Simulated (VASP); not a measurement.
# Si3Sn in VASP: relaxation of cell and atoms with PBE

Aim: the relaxation of cell and atoms of Si3Sn with PBE.

Program: VASP 6.6.1. These are calculated values, not measurements. Logs are shortened: lines on timing, memory, paths and dates and some standing lists are left out, and cuts for length are marked.

## (1) The cell of the first run

The typed cell holds 4 atoms: a = 3.287 Å, b = 3.287 Å, c = 6.785 Å, α = 90.00°, β = 90.00°, γ = 90.00°.

## (2) Relaxation of cell and atoms, PBE

INCAR reads:

```
SYSTEM = Si3Sn
  PREC = Accurate
  ENCUT = 600
  EDIFF = 1E-6
  ISMEAR = 0
  SIGMA = 0.1
  LREAL = .False.
  LASPH = .True.
  NELM = 60
  ALGO = Normal
  ISIF = 3
  LWAVE = .False.
  LCHARG = .False.
  GGA = PE
  IBRION = 2
  NSW = 100
  EDIFFG = -0.01
```

KPOINTS reads:

```
regular mesh
0
Gamma
  14 14 8
  0 0 0
```

POSCAR reads:

```
Si3Sn
1.0
    2.3243805743     -2.3244965610      0.0000000000
    2.3243805743      2.3244965610      0.0000000000
    0.0000000000      0.0000000000      6.7850030464
Si Sn
3 1
Direct
    0.0000000000      0.0000000000      0.6846983575
    0.0000000000      0.0000000000      0.3153016425
    0.5000000000      0.5000000000      0.5000000000
    0.5000000000      0.5000000000      0.0000000000
```

Potentials or basis: VASP PAW PBE potentials, release 64 (Si, Sn_d).

Run with:

```
cat potpaw_PBE.64/Si/POTCAR potpaw_PBE.64/Sn_d/POTCAR > POTCAR
mpirun -np 1 vasp_std > vasp.out
```

OUTCAR:

```text
SYSTEM = Si3Sn
   PREC = Accurate
   ENCUT = 600
   EDIFF = 1E-6
   ISMEAR = 0
   LREAL = .False.
   LASPH = .True.
   NELM = 60
   ISIF = 3
   GGA = PE
   IBRION = 2
   NSW = 100
   EDIFFG = -0.01

 ion  position               nearest neighbor table
   1  0.000  0.000  0.685-   2 2.51   3 2.64   3 2.64   3 2.64   3 2.64   4 3.16   4 3.16   4 3.16
                             4 3.16
   2  0.000  0.000  0.315-   1 2.51   3 2.64   3 2.64   3 2.64   3 2.64   4 3.16   4 3.16   4 3.16
                             4 3.16
   3  0.500  0.500  0.500-   1 2.64   2 2.64   1 2.64   2 2.64   1 2.64   2 2.64   1 2.64   2 2.64
                             4 3.39   4 3.39
   4  0.500  0.500  0.000-   1 3.16   2 3.16   1 3.16   2 3.16   1 3.16   2 3.16   1 3.16   2 3.16
                             3 3.39   3 3.39

  LATTYP: Found a base centered orthorhombic cell.
 ALAT       =     4.6487611486
 B/A-ratio  =     1.0000499000
 C/A-ratio  =     1.4595292874

  Lattice vectors:

 A1 = (   2.3243805743,  -2.3244965610,   0.0000000000)
 A2 = (   2.3243805743,   2.3244965610,   0.0000000000)
 A3 = (   0.0000000000,   0.0000000000,   6.7850030464)

Analysis of symmetry for initial positions (statically):
=====================================================================
 Subroutine PRICEL returns:
 Original cell was already a primitive cell.

 Routine SETGRP: Setting up the symmetry group for a
 base centered orthorhombic supercell.

 Subroutine GETGRP returns: Found  8 space group operations
 (whereof  8 operations were pure point group operations)
 out of a pool of  8 trial point group operations.

The static configuration has the point symmetry D_2h.

Analysis of symmetry for dynamics (positions and initial velocities):
=====================================================================
 Subroutine PRICEL returns:
 Original cell was already a primitive cell.

 Routine SETGRP: Setting up the symmetry group for a
 base centered orthorhombic supercell.

 Subroutine GETGRP returns: Found  8 space group operations
 (whereof  8 operations were pure point group operations)
 out of a pool of  8 trial point group operations.

The dynamic configuration has the point symmetry D_2h.

 Subroutine INISYM returns: Found  8 space group operations
 (whereof  8 operations are pure point group operations),
 and found     1 'primitive' translations

----------------------------------------------------------------------------------------

                                     Primitive cell

  volume of cell :      73.3189

  direct lattice vectors                    reciprocal lattice vectors
     2.324380574 -2.324496561  0.000000000     0.215111073 -0.215100340  0.000000000
     2.324380574  2.324496561  0.000000000     0.215111073  0.215100340  0.000000000
     0.000000000  0.000000000  6.785003046     0.000000000  0.000000000  0.147383869

  length of vectors
     3.287252548  3.287252548  6.785003046     0.304205408  0.304205408  0.147383869

  position of ions in fractional coordinates (direct lattice)
     0.000000000  0.000000000  0.684698357
     0.000000000  0.000000000  0.315301643
     0.500000000  0.500000000  0.500000000
     0.500000000  0.500000000  0.000000000

  ion indices of the primitive-cell ions
   primitive index   ion index
                 1           1
                 2           2
                 3           3
                 4           4

----------------------------------------------------------------------------------------

 KPOINTS: regular mesh

Automatic generation of k-mesh.
 Grid dimensions read from file:
 generate k-points for:   14   14    8

 Generating k-lattice:

  Cartesian coordinates                     Fractional coordinates (reciprocal lattice)
     0.015365077 -0.015364310  0.000000000     0.071428571  0.000000000  0.000000000
     0.015365077  0.015364310  0.000000000     0.000000000  0.071428571  0.000000000
     0.000000000  0.000000000  0.018422984     0.000000000  0.000000000  0.125000000

  Length of vectors
     0.021728958  0.021728958  0.018422984

  Shift w.r.t. Gamma in fractional coordinates (k-lattice)
     0.000000000  0.000000000  0.000000000

 Subroutine IBZKPT returns following result:
 ===========================================

 Found    285 irreducible k-points:

 Following reciprocal coordinates:
            Coordinates               Weight
  0.000000  0.000000  0.000000      1.000000
  0.071429  0.000000  0.000000      4.000000
  0.142857 -0.000000  0.000000      4.000000
  0.214286 -0.000000  0.000000      4.000000
  0.285714 -0.000000  0.000000      4.000000
  0.357143  0.000000  0.000000      4.000000
[... 16 lines left out ...]
  0.214286  0.142857  0.000000      4.000000
  0.285714  0.142857  0.000000      4.000000
 [... further k-points ...]
   k-points           NKPTS =    285   k-points in BZ     NKDIM =    285   number of bands    NBANDS=     17
   number of dos      NEDOS =    301   number of ions     NIONS =      4
   total plane-waves  NPLWV =  42336
   dimension x,y,z NGX =    28 NGY =   28 NGZ =   54
   dimension x,y,z NGXF=    56 NGYF=   56 NGZF=  108
   ions per type =               3   1
   NGX,Y,Z   is equivalent  to a cutoff of  14.16, 14.16, 13.23 a.u.
   NGXF,Y,Z  is equivalent  to a cutoff of  28.32, 28.32, 26.46 a.u.
 SYSTEM =  Si3Sn
   PREC   = accura    normal or accurate (medium, high low for compatibility)
   ISTART =      0    job   : 0-new  1-cont  2-samecut
   ICHARG =      2    charge: 1-file 2-atom 10-const
   ISPIN  =      1    spin polarized calculation?
   LNONCOLLINEAR =      F non collinear calculations
   LSORBIT =      F    spin-orbit coupling
   LASPH  =      T    aspherical Exc in radial PAW
   ENCUT  =  600.0 eV  44.10 Ry    6.64 a.u.   6.57  6.57 13.55*2*pi/ulx,y,z
   NELM   =     60;   NELMIN=  2; NELMDL= -5     # of ELM steps
   EDIFF  = 0.1E-05   stopping-criterion for ELM
   LREAL  =      F    real-space projection
   EDIFFG = -.1E-01   stopping-criterion for IOM
   NSW    =    100    number of steps for IOM
   IBRION =      2    ionic relax: 0-MD 1-quasi-New 2-CG
   NFREE  =      1    steps in history (QN), initial steepest desc. (CG)
   ISIF   =      3    stress and relaxation
   ISYM   =      2    0-nonsym 1-usesym 2-fastsym
   POTIM  = 0.5000    time-step for ionic-motion
   TEBEG  =    0.0;   TEEND  =   0.0 temperature during run
   PSTRESS=    0.0 pullay stress
   NELECT =      26.0000    total number of electrons
   NUPDOWN=      -1.0000    fix difference up-down
   EMIN   =  10.00;   EMAX   =-10.00  energy-range for DOS
   EFERMI =   0.00;   METHOD = LEGACY
   ISMEAR =     0;   SIGMA  =   0.10  broadening in eV -4-tet -1-fermi 0-gaus
   EFERMI_NEDOS =   21; number of points for ismear=-14 and -15
   IALGO  =     38    algorithm
   IMIX   =      4    mixing-type and parameters
     AMIX     =   0.40;   BMIX     =  1.00
     AMIX_MAG =   1.60;   BMIX_MAG =  1.00
  volume/ion in A,a.u.               =      18.33       123.70
  Fermi-wavevector in a.u.,A,eV,Ry     =   1.158761  2.189741 18.268912  1.342727
  Thomas-Fermi vector in A             =   2.295360
   LORBIT       =      0    0 simple, 1 ext, 2 COOP (PROOUT), +10 PAW based schemes
   GGA     = PE    functional components
   LHFCALC =     F    Hartree Fock is set to
   AEXX    =    0.0000 exact exchange contribution
   IVDW    =     0    specifies the selected vdW correction
   LEPSILON=     F    determine dielectric tensor
   LRPA    =     F    only Hartree local field effects (RPA)
 conjugate gradient relaxation of ions
 non-spin polarized calculation
 Gauss-broadening in eV      SIGMA  =   0.10
  energy-cutoff  :      600.00
  volume of cell :       73.32
 maximum number of plane-waves:      2492
 NGX is ok and might be reduce to    28
   NGX = 13   NGY = 13   NGZ = 27

--------------------------------------- Ionic step        1  -------------------------------------------

 number of electron      26.0000006 magnetization

 Free energy of the ion-electron system (eV)
  ---------------------------------------------------
  ext. energy  EPLUGINS =         0.00000000
  ---------------------------------------------------
  free energy    TOTEN  =       -18.39692545 eV

  energy without entropy =      -18.38706043  energy(sigma->0) =      -18.39199294

------------------------ aborting loop because EDIFF is reached ----------------------------------------

  FORCE on cell =-STRESS in cart. coord.  units (eV):
  Direction    XX          YY          ZZ          XY          YZ          ZX
  --------------------------------------------------------------------------------------
  -------------------------------------------------------------------------------------
  Total       -0.0355186     -0.0339919     -0.0254216     -0.0000000      0.0000000      0.0000000
  in kB       -0.7761572     -0.7427958     -0.5555173     -0.0000000      0.0000000      0.0000000
  external PRESSURE =      -0.6914901 kB  Pullay stress =       0.0000000 kB

 VOLUME and BASIS-vectors are now :
 -----------------------------------------------------------------------------
  energy-cutoff  :      600.00
  volume of cell :       73.32
      direct lattice vectors                 reciprocal lattice vectors
     2.324380574 -2.324496561  0.000000000     0.215111073 -0.215100340  0.000000000
     2.324380574  2.324496561  0.000000000     0.215111073  0.215100340  0.000000000
     0.000000000  0.000000000  6.785003046     0.000000000  0.000000000  0.147383869
[... 39 lines left out ...]
 POSITION                                       TOTAL-FORCE (eV/Angst)
 -----------------------------------------------------------------------------------
      4.64677      0.00000      4.64714        -0.000000     -0.000000      0.041866
      0.00000      0.00000      2.13579        -0.000000     -0.000000     -0.041866
      2.32338      0.00000      3.39146        -0.000000     -0.000000      0.000000
      2.32338      0.00000      0.00000         0.000000      0.000000      0.000000
 -----------------------------------------------------------------------------------
    total drift:                                0.000000      0.000000     -0.000000

  FREE ENERGIE OF THE ION-ELECTRON SYSTEM (eV)
  ---------------------------------------------------
  free  energy   TOTEN  =       -18.3972517888 eV

  energy  without entropy=      -18.3875845377  energy(sigma->0) =      -18.39241816

--------------------------------------- Ionic step        3  -------------------------------------------

 number of electron      26.0000004 magnetization

 Free energy of the ion-electron system (eV)
  ---------------------------------------------------
  ext. energy  EPLUGINS =         0.00000000
  ---------------------------------------------------
  free energy    TOTEN  =       -18.39755101 eV

  energy without entropy =      -18.38839032  energy(sigma->0) =      -18.39297066

 E-fermi :   8.9241     XC(G=0): -10.7500

 val. band max:        8.9235004370   @ k =  -0.3571   0.3571   0.3750
 cond. band min:       8.9247709840   @ k =   0.3571   0.3571   0.3750
 fundamental gap:      0.0012705470
 Fermi energy:         8.9241227406

 k-point     1 :       0.0000    0.0000    0.0000
  band No.  band energies     occupation
      1     -12.8297      2.00000
      2     -12.7528      2.00000
      3     -12.6658      2.00000
      4     -12.6658      2.00000
      5     -12.6215      2.00000
      6      -4.4954      2.00000
[... 9 lines left out ...]
     16      11.6787      0.00000
     17      12.6191      0.00000
[... 441 lines left out ...]
 k-point    24 :       0.2857    0.1429    0.0000
  band No.  band energies     occupation
      1     -12.7484      2.00000
      2     -12.7081      2.00000
      3     -12.6831      2.00000
      4     -12.6748      2.00000
      5     -12.6683      2.00000
      6      -3.1266      2.00000
[... 9 lines left out ...]
     16      11.5825      0.00000
     17      11.9610      0.00000

 [... further k-points ...]

------------------------ aborting loop because EDIFF is reached ----------------------------------------

  FORCE on cell =-STRESS in cart. coord.  units (eV):
  Direction    XX          YY          ZZ          XY          YZ          ZX
  --------------------------------------------------------------------------------------
  -------------------------------------------------------------------------------------
  Total        0.0044067      0.0042782      0.0177035      0.0000000      0.0000000      0.0000000
  in kB        0.0966791      0.0938596      0.3883961      0.0000000      0.0000000      0.0000000
  external PRESSURE =       0.1929783 kB  Pullay stress =       0.0000000 kB

 VOLUME and BASIS-vectors are now :
 -----------------------------------------------------------------------------
  energy-cutoff  :      600.00
  volume of cell :       73.03
      direct lattice vectors                 reciprocal lattice vectors
     2.320936642 -2.321200495  0.000000000     0.215430267 -0.215405779  0.000000000
     2.320936642  2.321200495  0.000000000     0.215430267  0.215405779  0.000000000
     0.000000000  0.000000000  6.777807807     0.000000000  0.000000000  0.147540330

 POSITION                                       TOTAL-FORCE (eV/Angst)
 -----------------------------------------------------------------------------------
      0.00000      0.00000      4.65071        -0.000000      0.000000     -0.004145
      0.00000      0.00000      2.12710        -0.000000      0.000000      0.004145
      2.32094      0.00000      3.38890         0.000000      0.000000      0.000000
      2.32094      0.00000      0.00000         0.000000     -0.000000      0.000000
 -----------------------------------------------------------------------------------
    total drift:                                0.000000      0.000000     -0.000000

  FREE ENERGIE OF THE ION-ELECTRON SYSTEM (eV)
  ---------------------------------------------------
  free  energy   TOTEN  =       -18.3975510095 eV

  energy  without entropy=      -18.3883903204  energy(sigma->0) =      -18.39297066

 reached required accuracy - stopping structural energy minimisation
```

Wall time 5.4 min (1 thread of Intel Xeon 6975P-C (Granite Rapids), shared host); peak memory 0.53 GiB.

What came out:

| Property | Result |
| --- | --- |
| Free energy | -18.3976 eV |
| Relaxed volume | 18.26 Å³/atom |
| Relaxed cell | a = 3.282 Å, b = 3.282 Å, c = 6.778 Å, α = 90.00°, β = 90.00°, γ = 90.01° |
| Space group after relaxing (to 0.1 Å) | P4/mmm (No. 123) |
| Energy gained by relaxing | 0.2 meV/atom |
| Ionic steps | 3 |
| Pressure after relaxing | 0.0 GPa |
| Largest force after relaxing | 0.004 eV/Å |

Forces in eV/Å, atoms in the order of the input:
```
Si   0.000  0.000 -0.004
Si   0.000  0.000  0.004
Si   0.000  0.000  0.000
Sn   0.000  0.000  0.000
```

Step by step:
```
step  energy change (eV)  largest force (eV/Å)  pressure (GPa)  volume (Å³)
   1              0.0000                0.0597           -0.07        73.32
   2             -0.0003                0.0419           -0.05        73.24
   3             -0.0006                0.0041            0.02        73.03
```

Final structure:
```yaml
crystal:
  lattice:
    - [2.32094, -2.32120, 0.00000]
    - [2.32094, 2.32120, 0.00000]
    - [0.00000, 0.00000, 6.77781]
  atoms:
    - { symbol: Si, position: [0.00000, 0.00000, 0.68617] }
    - { symbol: Si, position: [0.00000, 0.00000, 0.31383] }
    - { symbol: Si, position: [0.50000, 0.50000, 0.50000] }
    - { symbol: Sn, position: [0.50000, 0.50000, 0.00000] }
```

Caveat: the highest band isn't always empty, so the run may have too few bands; spin-orbit coupling is left out, which moves the levels of the heavy elements.

Checking the settings:

The output of the VASP run above holds a warning:

```
Your highest band is occupied at some k-points! Unless you are
performing a calculation for an insulator or semiconductor, without
unoccupied bands, you have included TOO FEW BANDS!! Please increase
the parameter NBANDS in file INCAR to ensure that the highest band
is unoccupied at all k-points. It is always recommended to include
a few unoccupied bands to accelerate the convergence of
molecular-dynamics runs (even for insulators or semiconductors),
since the presence of unoccupied bands improves wavefunction
prediction and helps to suppress 'band-crossings'.
```

With 17 bands the highest one wasn't always empty. A run without an empty band can't tell whether further states should be occupied, and if they should, its results are off.

So the calculation was run again with this line in the INCAR, all else as before:

```
NBANDS = 24
```

The warning no longer appears.

|  | first run | second run |
| --- | --- | --- |
| energy per atom, σ → 0 (eV) | -4.5982 | -4.5982 |
| relaxed volume per atom (Å³) | 18.26 | 18.25 |
| relaxed length of the first cell vector (Å) | 3.282 | 3.282 |
| relaxed length of the third cell vector (Å) | 6.778 | 6.777 |

Here the values hardly move, which could only be known by checking.

Both runs used VASP 6.6.1, the later one in a build with local bug fixes. The second took 6.0 min on one core of an Intel Xeon 6975P-C, on a shared host.
